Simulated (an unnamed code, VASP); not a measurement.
# KRb2BiF6: VASP beside the unnamed code

One calculation is typed for both programs; each brings its own data sets. How far apart do they land? The cell is taken from a series of runs on this material, whose earlier steps may have relaxed, scaled, displaced or heated it; both programs get it as it stands.

Calculated with the unnamed code; plane waves, with VASP 6.6.1 beside it; G0W0 gap at LDA.

### Step 1. Starting point

It takes space group Fm-3m (No. 225, cubic). Conventional cell: a = 9.369 Å, b = 9.369 Å, c = 9.369 Å, α = 90.00°, β = 90.00°, γ = 90.00°. Nearest to K lie 6 F at 2.48 Å. Nearest to Rb lie 12 F at 3.32 Å. Nearest to Bi lie 6 F at 2.20 Å. Nearest to F lie 1 Bi at 2.20 Å and 1 K at 2.48 Å and 4 Rb at 3.32 Å. Farther neighbours and most contacts between anions are not listed.

### Step 2. VASP: G0W0 gap, LDA

Quasiparticle shifts depend on high empty states and on the cores, so they are the hardest test of two PAW sets.

Lines of VASP's logs that name or quote its potential files are left out.

The run reads the wave functions of an earlier VASP run, which isn't shown here.

Contents of INCAR:

```
SYSTEM = KRb2BiF6
PREC = Accurate
ENCUT = 520
ISMEAR = 0
SIGMA = 0.01
LREAL = .FALSE.
GGA = CA
NBANDS = 233
ALGO = EVGW0
NELMGW = 1
ENCUTGW = 141.5
NOMEGA = 64
PRECFOCK = Fast
NBANDSGW = 51
LWAVE = .FALSE.
LCHARG = .FALSE.
```

Contents of POSCAR:

```
KRb2BiF6
1.0
    0.0000000000      4.6845000000      4.6845000000
    4.6845000000      0.0000000000      4.6845000000
    4.6845000000      4.6845000000      0.0000000000
K Rb Bi F
1 2 1 6
Direct
    0.5000000000      0.5000000000      0.5000000000
    0.2500000000      0.2500000000      0.2500000000
    0.7500000000      0.7500000000      0.7500000000
    0.0000000000      0.0000000000      0.0000000000
    0.7650000000      0.2350000000      0.2350000000
    0.2350000000      0.7650000000      0.2350000000
    0.2350000000      0.7650000000      0.7650000000
    0.7650000000      0.2350000000      0.7650000000
    0.2350000000      0.2350000000      0.7650000000
    0.7650000000      0.7650000000      0.2350000000
```

Contents of KPOINTS:

```
Automatic mesh
0
Gamma
2 2 2
0 0 0
```

PAW data sets: K_sv_GW, Rb_sv_GW, Bi_d_GW and F_GW (LDA family, release 64).

On the command line:

```
$ export OMP_NUM_THREADS=3
$ mpirun -np 1 vasp_std
```

Numbers of over 12 decimals in the logs are rounded to 6 here.

The program printed:

```text
[banner, memory and clock lines left out]
running    1 mpi-ranks, on    1 nodes
 distrk:  each k-point on    1 cores,    1 groups
 distr:  one band on    1 cores,    1 groups
 Offloading initialized ...    1 GPUs detected
 POSCAR found type information on POSCAR K RbBiF
 POSCAR found :  4 types and      10 ions
|                                                                             |
|           W    W    AA    RRRRR   N    N  II  N    N   GGGG   !!!           |
|           W    W   A  A   R    R  NN   N  II  NN   N  G    G  !!!           |
|           W    W  A    A  R    R  N N  N  II  N N  N  G       !!!           |
|           W WW W  AAAAAA  RRRRR   N  N N  II  N  N N  G  GGG   !            |
|           WW  WW  A    A  R   R   N   NN  II  N   NN  G    G                |
|           W    W  A    A  R    R  N    N  II  N    N   GGGG   !!!           |
|                                                                             |
|     The default for ENCUTGWSOFT is different in this version of VASP.       |
|     please manually set ENCUTGWSOFT =141.5 in the INCAR file.               |
|                                                                             |

 LDA part: xc-table for (Slater(with rela. corr.)+CA(PZ))
 , standard interpolation
 found WAVECAR, reading the header
 POSCAR, INCAR and KPOINTS ok, starting setup
 FFT: planning ... GRIDC
 FFT: planning ... GRID_SOFT
 FFT: planning ... GRID
 reading WAVECAR
 the WAVECAR file was read successfully
 initial charge from wavefunction

 The Fermi energy was updated, please check that it is located mid-gap
 values below the HOMO (VB) or above the LUMO (CB) will cause erroneous energies
 E-fermi :   2.3343

 calculate exact exchange contribution
 the WAVEDER file was read successfully
energies w=
    0.000    0.000    1.853    0.000    3.702    0.000    5.543    0.000
    7.375    0.000    9.194    0.000   10.997    0.000   12.782    0.000
   14.547    0.000   16.292    0.000   18.015    0.000   19.716    0.000
[... 10 lines left out ...]
  106.591    0.000  111.805    0.000  117.597    0.000  124.080    0.000
  131.392    0.000  139.714    0.000  149.277    0.000  160.389    0.000
  173.464    0.000  189.077    0.000  208.043    0.000  231.565    0.000
 responsefunction array rank=     790
 LDA part: xc-table for (Slater(with rela. corr.)+CA(PZ))
 , standard interpolation

 allocating  64 responsefunctions rank=   790
 shmem allocating  64 responsefunctions rank=   790
 response function shared by NCSHMEM nodes    1
 Doing            64  frequencies on each core in blocks of            64
NQ=   1    0.0000    0.0000    0.0000,
|.........|.........|.........|.........|.........|.........|.........|.........
 performed        202000 updates of chi_q(r,r)
[... 6 lines left out ...]
|.........|.........|.........|.........|.........|.........|.........|.........
 performed        819000 updates of chi_q(r,r)
 total number of BLAS operations       3943.56 Gflops
 resolving degeneracies of screened two electron integrals

 calculate QP shifts <psi_nk| G(iteration)W_0 |psi_nk>: iteration 1
 entering main loop
```

From OUTCAR (step 2):

```text
ion  position               nearest neighbor table
   1  0.500  0.500  0.500-   5 2.48   6 2.48   7 2.48   8 2.48   9 2.48  10 2.48
   2  0.250  0.250  0.250-
   3  0.750  0.750  0.750-
   4  0.000  0.000  0.000-   5 2.20   6 2.20   7 2.20   8 2.20   9 2.20  10 2.20
   5  0.765  0.235  0.235-   4 2.20   1 2.48
   6  0.235  0.765  0.235-   4 2.20   1 2.48
   7  0.235  0.765  0.765-   4 2.20   1 2.48
   8  0.765  0.235  0.765-   4 2.20   1 2.48
   9  0.235  0.235  0.765-   4 2.20   1 2.48
  10  0.765  0.765  0.235-   4 2.20   1 2.48

  LATTYP: Found a face centered cubic cell.
 ALAT       =     9.3690000000

 Subroutine GETGRP returns: Found 48 space group operations
 (whereof 48 operations were pure point group operations)

The static configuration has the point symmetry O_h .

 Found      3 irreducible k-points:

   k-points           NKPTS =      3   k-points in BZ     NKDIM =      8   number of bands    NBANDS=    233

   dimension x,y,z NGX =    50 NGY =   50 NGZ =   50
   dimension x,y,z NGXF=   100 NGYF=  100 NGZF=  100

   ENCUT  =  520.0 eV  38.22 Ry    6.18 a.u.  12.32 12.32 12.32*2*pi/ulx,y,z

   NELECT =      86.0000    total number of electrons

  energy-cutoff  :      520.00
  volume of cell :      205.60
      direct lattice vectors                 reciprocal lattice vectors
     0.000000000  4.684500000  4.684500000    -0.106734977  0.106734977  0.106734977
     4.684500000  0.000000000  4.684500000     0.106734977 -0.106734977  0.106734977
     4.684500000  4.684500000  0.000000000     0.106734977  0.106734977 -0.106734977

 k-points in reciprocal lattice and weights: Automatic mesh
   0.00000000  0.00000000  0.00000000       0.125
   0.50000000  0.00000000  0.00000000       0.500
   0.50000000  0.50000000  0.00000000       0.375

 E-fermi :   2.3343

 QP shifts <psi_nk| G(iteration)W_0 |psi_nk>: iteration 1
 for sc-GW calculations column KS-energies equals QP-energies in previous step
 and V_xc(KS)=  KS-energies - (<T + V_ion + V_H > + <T+V_H+V_ion>^1  + <V_x>^1)
 k-point   1 :       0.0000    0.0000    0.0000
  band No.  KS-energies  QP-energies   sigma(KS)   V_xc(KS)     V^pw_x(r,r')   Z            occupation Imag(sigma)
    ...
     40      -2.1995      -4.0128     -24.4248     -22.0943     -29.7701       0.7781       2.0000       0.7694
     41      -2.1995      -4.0128     -24.4248     -22.0943     -29.7701       0.7781       2.0000       0.7694
     42      -2.1995      -4.0128     -24.4248     -22.0943     -29.7701       0.7781       2.0000       0.7694
     43      -0.3437      -1.4859     -21.4955     -20.1026     -24.5335       0.8200       2.0000       0.4394
     44       4.4979       6.3338      -6.9440      -9.0214      -4.4941       0.8838       0.0000      -0.2971
     45       5.3411       7.6563      -9.9640     -12.6318      -7.8300       0.8678       0.0000      -0.2921
     46       5.3411       7.6563      -9.9640     -12.6318      -7.8300       0.8678       0.0000      -0.2921
     47       5.3411       7.6563      -9.9640     -12.6318      -7.8300       0.8678       0.0000      -0.2921
    ...

 k-point   2 :       0.5000    0.0000    0.0000
  band No.  KS-energies  QP-energies   sigma(KS)   V_xc(KS)     V^pw_x(r,r')   Z            occupation Imag(sigma)
    ...
     40      -2.3200      -4.1340     -24.1947     -21.8639     -29.4870       0.7783       2.0000       0.7694
     41      -2.3200      -4.1340     -24.1947     -21.8639     -29.4870       0.7783       2.0000       0.7694
     42      -2.2995      -4.1339     -24.2126     -21.8548     -29.5334       0.7780       2.0000       0.7733
     43       0.1707      -0.9083     -23.0875     -21.7604     -26.3995       0.8130       2.0000       0.4463
     44       4.7061       6.8031      -9.2036     -11.6117      -7.0302       0.8708       0.0000      -0.2873
     45       5.6135       8.0531     -10.8983     -13.7290      -8.8634       0.8618       0.0000      -0.2948
     46       5.6135       8.0531     -10.8983     -13.7290      -8.8634       0.8618       0.0000      -0.2948
     47       6.1054       8.1068      -6.9462      -9.2191      -4.3922       0.8805       0.0000      -0.3326
    ...

 k-point   3 :       0.5000    0.5000    0.0000
  band No.  KS-energies  QP-energies   sigma(KS)   V_xc(KS)     V^pw_x(r,r')   Z            occupation Imag(sigma)
    ...
     40      -2.4939      -4.3601     -23.6902     -21.2964     -28.9184       0.7796       2.0000       0.7761
     41      -2.4939      -4.3601     -23.6902     -21.2964     -28.9184       0.7796       2.0000       0.7761
     42      -2.2080      -4.0201     -24.3926     -22.0628     -29.7295       0.7778       2.0000       0.7690
     43      -0.0751      -1.1619     -22.6047     -21.2706     -25.8514       0.8147       2.0000       0.4514
     44       4.9567       7.0925      -9.8888     -12.3565      -7.8984       0.8655       0.0000      -0.2813
     45       5.8333       8.2928     -11.5503     -14.4205      -9.5702       0.8569       0.0000      -0.3014
     46       5.8333       8.2928     -11.5503     -14.4205      -9.5702       0.8569       0.0000      -0.3014
     47       6.7774       9.0065      -8.1848     -10.7420      -5.8418       0.8717       0.0000      -0.3381
    ...
```

### Step 3. The unnamed code: G0W0 gap, LDA

The unnamed code runs on its default PAW (the set named soft_2) files.

The same cell, functional (in two slightly different forms) and mesh now go to the unnamed code, which takes its cutoff from its data sets.

Contents of input.yaml:

```yaml
crystal:
  lattice:
    - [0.0, 4.6845, 4.6845]
    - [4.6845, 0.0, 4.6845]
    - [4.6845, 4.6845, 0.0]
  atoms:
    - { symbol: K, position: [0.5, 0.5, 0.5] }
    - { symbol: Rb, position: [0.25, 0.25, 0.25] }
    - { symbol: Rb, position: [0.75, 0.75, 0.75] }
    - { symbol: Bi, position: [0.0, 0.0, 0.0] }
    - { symbol: F, position: [0.765, 0.235, 0.235] }
    - { symbol: F, position: [0.235, 0.765, 0.235] }
    - { symbol: F, position: [0.235, 0.765, 0.765] }
    - { symbol: F, position: [0.765, 0.235, 0.765] }
    - { symbol: F, position: [0.235, 0.235, 0.765] }
    - { symbol: F, position: [0.765, 0.765, 0.235] }
kpoints:
  mp_grid: { grid: [2, 2, 2] }
hamiltonian:
  xc: lda
scf:
  occupations: { method: fixed }
gw:
  n_empty_bands: 190
  ecut_chi: 141.5
  qp_bands: [v2, c2]
  qp_kpoints: [[0.5, 0.0, 0.0], [0.0, 0.0, 0.0]]
  screening: { model: contour_deformation }
```

On the command line:

```
$ dft run input.yaml --threads 8 --pin off --max-ram 18432MiB --backend cpu --events-out ev --progress --plain --runs-dir out
```

The program printed:

```text
Engine: dft, aarch64-unknown-linux-gnu
Pseudopotentials: kind: paw
Pseudopotential: K, paw, valence charge 9, recommended cutoff 420 eV (normal), K.paw
Pseudopotential: Rb, paw, valence charge 9, recommended cutoff 420 eV (normal), Rb.paw
Pseudopotential: Bi, paw, valence charge 15, recommended cutoff 420 eV (normal), Bi.paw
[... 13 lines left out ...]
Non-local potential: F, projectors of the file, l = 0: 2, l = 1: 2, l = 2: 1
PAW form: soft (Blöchl's): semilocal exchange-correlation on the pseudo side does not see the compensation charge
PAW frozen core: K, regenerated for the run's functional, and the local potential with it (the file was generated under x = pbe(κ = 0.804, μ = 0.219515), c = pbe(β = 0.066725))
PAW frozen core: Rb, regenerated for the run's functional, and the local potential with it (the file was generated under x = pbe(κ = 0.804, μ = 0.219515), c = pbe(β = 0.066725))
PAW frozen core: Bi, regenerated for the run's functional, and the local potential with it (the file was generated under x = pbe(κ = 0.804, μ = 0.219515), c = pbe(β = 0.066725))
PAW frozen core: F, regenerated for the run's functional, and the local potential with it (the file was generated under x = pbe(κ = 0.804, μ = 0.219515), c = pbe(β = 0.066725))
PAW one-centre angular grid: K, 110 points (default); XC on 64 Gauss nodes
PAW one-centre angular grid: Rb, 110 points (default); XC on 64 Gauss nodes
PAW one-centre angular grid: Bi, 590 points (default); XC on 64 Gauss nodes
PAW one-centre angular grid: F, 110 points (default); XC on 64 Gauss nodes
Initial density: superposition of atomic densities (neutral atoms: chi_scale 0, normalization atom), corrected by the library's trained network
Initial wavefunctions: pseudopotential atomic-orbital guess
Functional: x = slater, c = lda
SCF iter   1: F=—  HF=-24695.470419 eV  |F-HF|=—  |Δ(HF+E_count)|=         —  Δρ=1.54e-2  dr2=3.67e-1  ethr=1.77e-3  ⟨swp⟩=4.7  Hψ=511  notcnv=0  defer=21
preconditioner: auto → Resta (q_TF=auto, 2.350 Å⁻¹)  ε∞=2.9  [insulator: Δε(μ)=4.110 eV  Ē_g=16.406 eV  n_scr=58 (ndim 8)  ℏωp=22.9 eV  f_vac=0.138  ε∞_Penn≈2.9]
SCF iter   2: F=—  HF=-24695.380125 eV  |F-HF|=—  |Δ(HF+E_count)|=   9.03e-2  Δρ=5.66e-3  dr2=2.45e-2  ethr=4.37e-4  ⟨swp⟩=2.3  Hψ=301  notcnv=0  defer=20
SCF iter   3: F=—  HF=-24695.373153 eV  |F-HF|=—  |Δ(HF+E_count)|=   6.97e-3  Δρ=1.78e-3  dr2=3.92e-3  ethr=2.92e-5  ⟨swp⟩=2.0  Hψ=257  notcnv=0  defer=20
SCF iter   4: F=—  HF=-24695.372117 eV  |F-HF|=—  |Δ(HF+E_count)|=   1.04e-3  Δρ=2.60e-4  dr2=1.19e-4  ethr=4.67e-6  ⟨swp⟩=2.3  Hψ=249  notcnv=0  defer=19
SCF iter   5: F=—  HF=-24695.372126 eV  |F-HF|=—  |Δ(HF+E_count)|=   8.61e-6  Δρ=3.61e-5  dr2=3.12e-6  ethr=1.42e-7  ⟨swp⟩=2.0  Hψ=270  notcnv=0  defer=15
SCF iter   6: F=—  HF=-24695.372128 eV  |F-HF|=—  |Δ(HF+E_count)|=   2.09e-6  Δρ=6.22e-6  dr2=1.20e-7  ethr=3.71e-9  ⟨swp⟩=3.0  Hψ=283  notcnv=0  defer=13
SCF iter   7: F=-24695.372128 eV  HF=-24695.372128 eV  |F-HF|=6.26e-10  |Δ(HF+E_count)|=   2.46e-8  Δρ=1.69e-6  dr2=9.43e-9  ethr=1.19e-10  ⟨swp⟩=14.0  Hψ=649  notcnv=0
SCF 1 converged in 7 iterations: F = -24695.372128 eV  dr2 = 9.43e-9
  greatest PAW one-centre occupation: 0.994 electrons in one spin orbital (limit 2), on the Bi atom at site 3 (counted from 0), in its partial waves of l = 2
NSCF: frozen V_eff on 3 k-points
G₀W₀ screening: q 1/3
[... further progress lines ...]
NSCF: frozen V_eff on 1 k-points
NSCF: frozen V_eff on 1 k-points
SCF converged after 7 iterations
Free energy (F): -24695.372128 eV
Harris-Foulkes:  -24695.372128 eV  (|F-HF|=6.26e-10)
Internal energy: -24695.372128 eV  (E = F + TS)
E sigma→0 (E₀):  -24695.372128 eV
Fermi energy:    3.270994 eV
--- Per-component energies (eV) ---
  E_band       = -643.468257
  E_kinetic    = 2173.917553
  E_local      = -7625.499297  (includes V_loc(G=0)·N_el)
  E_nonlocal   = 1393.853913
  E_hartree    = 2702.576092
  E_xc         = -1012.697917
  E_vxc        = -1190.531254  (∫ρ·V_xc dr)
  E_paw        = -17266.386751  (= ΣΔE_a)
  E_vpaw       = -800.374793  (= ΣTr[D̂ρ^β])
  E_aug_tail   = 0.011471  (compensation charges beyond the density's cutoff)
  E_ewald      = -5062.621836
  E_core_change = 1.474644  (= ΣΔE_core)
  E_smearing   = -0.000000  (= −TS)
  E_closure    = -0.000000  (closes the sum)
  Σ components = -24695.372128   (vs F -24695.372128, Δ=0.00e0)
--- Band table (eV) ---
  k-point 0: bands = [... 38 lower, 0.9237, 0.9237, 0.9237, 2.7585, 7.6124, 8.4743, 8.4743, 8.4743, ... 6 higher]
  k-point 1: bands = [... 38 lower, 0.8031, 0.8031, 0.8237, 3.2710, 7.8321, 8.7436, 8.7436, 9.2237, ... 6 higher]
  k-point 2: bands = [... 38 lower, 0.6296, 0.6296, 0.9152, 3.0245, 8.0822, 8.9619, 8.9619, 9.8982, ... 6 higher]
--- G₀W₀: contour deformation, 5 samples at zero and on the imaginary axis and 1 off it, 8 q-points, 190 empty bands' worth ---
  eigenvalues of the whole cell's RPA ε∞ on this k-mesh (on a slab, of 1 + 4πα/V) = 2.2198, 2.2198, 2.2198; static W/v taken at q = 0 is 0.450495
  bands read: the sum over 232 bands ends inside a degenerate multiplet in 1 slot, whose members it reads at an even weight; the widest, k=0: bands 232 to 234 (counted from 1) at 1/3 each
    ik  band        ε_KS         Σx   Σc(E_QP)       V_xc       Z   E_QP_lin       E_QP  E_QP is
     0    41      0.9237   -31.0768     6.2575   -23.3920  0.7493    -0.5401    -0.5036  root
     0    42      2.7585   -26.9617     3.5087   -22.5766  0.7978     1.8741     1.8821  root
     0    43      7.6124    -5.7077    -2.9079   -10.2682  0.8708     9.2879     9.2650  root
     0    44      8.4743    -9.6199    -2.7149   -14.4575  0.8516    10.6389    10.5970  root
     1    41      0.8237   -30.8178     6.2422   -23.1301  0.7490    -0.6598    -0.6218  root
     1    42      3.2710   -28.9706     3.7772   -24.3819  0.7940     2.4528     2.4594  root
     1    43      7.8321    -8.6666    -2.6936   -13.2777  0.8568     9.7814     9.7495  root
     1    44      8.7436   -10.8323    -2.6626   -15.7373  0.8450    11.0364    10.9860  root
```

Wall time 16 s (8 threads of Arm Neoverse N1, shared host); peak memory 0.83 GiB.

The column dr2 measures how far the density is from self-consistency, as an energy; F and HF (Harris–Foulkes) agree once it is small.

### Step 4. Differences

Known differences besides the potentials themselves: the two LDA forms differ slightly; fixed occupations in the unnamed code, narrow Gaussian smearing in VASP; the data sets hold 84 valence electrons in the unnamed code (on its default PAW (the set named soft_2) files) and 86 in VASP; the cutoff is 420 eV in the unnamed code and 520 eV in VASP; VASP's log shows a relativistic correction to its local exchange, the unnamed code's none; the unnamed code integrates over frequency by contour deformation, VASP on a grid of NOMEGA points; the unnamed code's G0W0 levels solve the quasiparticle equation, VASP's are linearised. Total energies have different zeros and are not compared.

Both answers:

```csv
quantity,unnamed code,VASP,difference
G0W0 gap on the mesh (eV),6.81,7.24,-0.44
Kohn-Sham gap under it (eV),4.34,4.33,+0.01
```

### Step 5. Outcome

| Quantity | Value |
| --- | --- |
| difference in G0W0 gap on the mesh (G0W0 gap, LDA) | -0.44 eV |

What this shows: The difference in G0W0 gap on the mesh is -0.44 eV (G0W0 gap, LDA). The data sets hold unlike numbers of valence electrons (84 in the unnamed code and 86 in VASP), so part of the differences comes from the potentials. Part of the difference in the G0W0 gap can come from VASP's linearised levels. Such differences can come from data sets, numerical settings and the points named under the comparisons, not from the functional's error against experiment.

### Correction: the frequency grid was too coarse

One setting of VASP's run of step 2 needs a second look, although the log doesn't warn of it: the frequency grid. The input set NOMEGA = 64 and nothing else about the grid, which reaches 232 eV with a spacing of 1.80 eV near 10 eV. Unless CSHIFT is set, fewer frequencies also mean a wider broadening of the response, and a wide broadening shifts the quasiparticle levels.

The rerun takes more frequencies, sets the end of the grid's dense part (OMEGAMAX), and fixes CSHIFT so that grid and broadening can be tested one at a time. After a fresh ground state and empty bands, the GW step runs with these changes:

```diff
-NBANDS = 233
+NBANDS = 234
-NOMEGA = 64
+NOMEGA = 384
+MAXMEM = 1400
+OMEGAMAX = 30
+CSHIFT = 0.2
```

MAXMEM only caps each rank's memory. NBANDS is rounded up to a multiple of the ranks. Started by `mpirun -np 26 vasp_std`, it gives these band edges in OUTCAR:

```text
 k-point   2 :       0.5000    0.0000    0.0000
  band No.  KS-energies  QP-energies   sigma(KS)   V_xc(KS)     V^pw_x(r,r')   Z            occupation Imag(sigma)
    ...
     43       0.1708      -0.7043     -22.8646     -21.7601     -26.3994       0.7922       2.0000       0.0477
    ...
 k-point   1 :       0.0000    0.0000    0.0000
  band No.  KS-energies  QP-energies   sigma(KS)   V_xc(KS)     V^pw_x(r,r')   Z            occupation Imag(sigma)
    ...
     44       4.4979       6.1469      -7.1204      -9.0214      -4.4942       0.8675       0.0000      -0.0223
```

All runs of the test:

| run | NOMEGA | OMEGAMAX (eV) | CSHIFT (eV) | spacing near 10 eV (eV) | gap (eV) |
| --- | --- | --- | --- | --- | --- |
| first run | 64 | default | default | 1.80 | 7.242 |
| the same again | 64 | default | default | 1.80 | 7.241 |
| test | 192 | 30 | 0.4 | 0.30 | 6.868 |
| test | 192 | 30 | 0.2 | 0.30 | 6.865 |
| rerun | 384 | 30 | 0.2 | 0.15 | 6.851 |

Doubling the grid from 192 to 384 points moves the gap by 14 meV. Halving the broadening from 0.4 to 0.2 eV moves it by 3 meV. The rerun is thus converged in the frequency integration to about 0.02 eV. The first run was on 1 × NVIDIA H100 80GB HBM3 (shared with other runs) with 1 MPI rank × 3 threads of AMD EPYC 7R13 (Zen 3), shared host. The new runs used another build of VASP 6.6.1, on 26 MPI ranks of AMD EPYC (Zen 3) in a virtual machine, shared host.

The quasiparticle gap on this mesh is 6.85 eV, not 7.24 eV: the first grid put it 0.39 eV (6 %) too high. The GW correction to the starting gap is +2.52 eV in place of +2.91 eV. The smallest direct gap goes from 7.71 to 7.33 eV. Any other number that rests on VASP's first quasiparticle levels is still that of the coarse grid. Convergence in the bands, the response cutoff and the k mesh is a separate matter, which this test doesn't settle.

Beside the unnamed code, whose run is unchanged:

| quantity (eV) | unnamed code | VASP, first | VASP, rerun | difference, first | difference, rerun |
| --- | --- | --- | --- | --- | --- |
| G0W0 gap | 6.81 | 7.24 | 6.85 | -0.44 | -0.05 |

The two programs' G0W0 gaps were 0.44 eV apart, and now are 0.05 eV apart. Most of the first difference came from VASP's frequency grid.

[Lines on the potential files, build, host, timing and source positions are cut from VASP's logs without a mark.]

[Logs are printed without paths, hosts, clocks, repeated set-up lines and the standing remarks that a program may print on its own settings, such as how far it seeks lower states.]

[Hosts, paths, dates, database ids (printed as entryN), source tags and the programs' standing remarks are cut or masked in the printed files.]
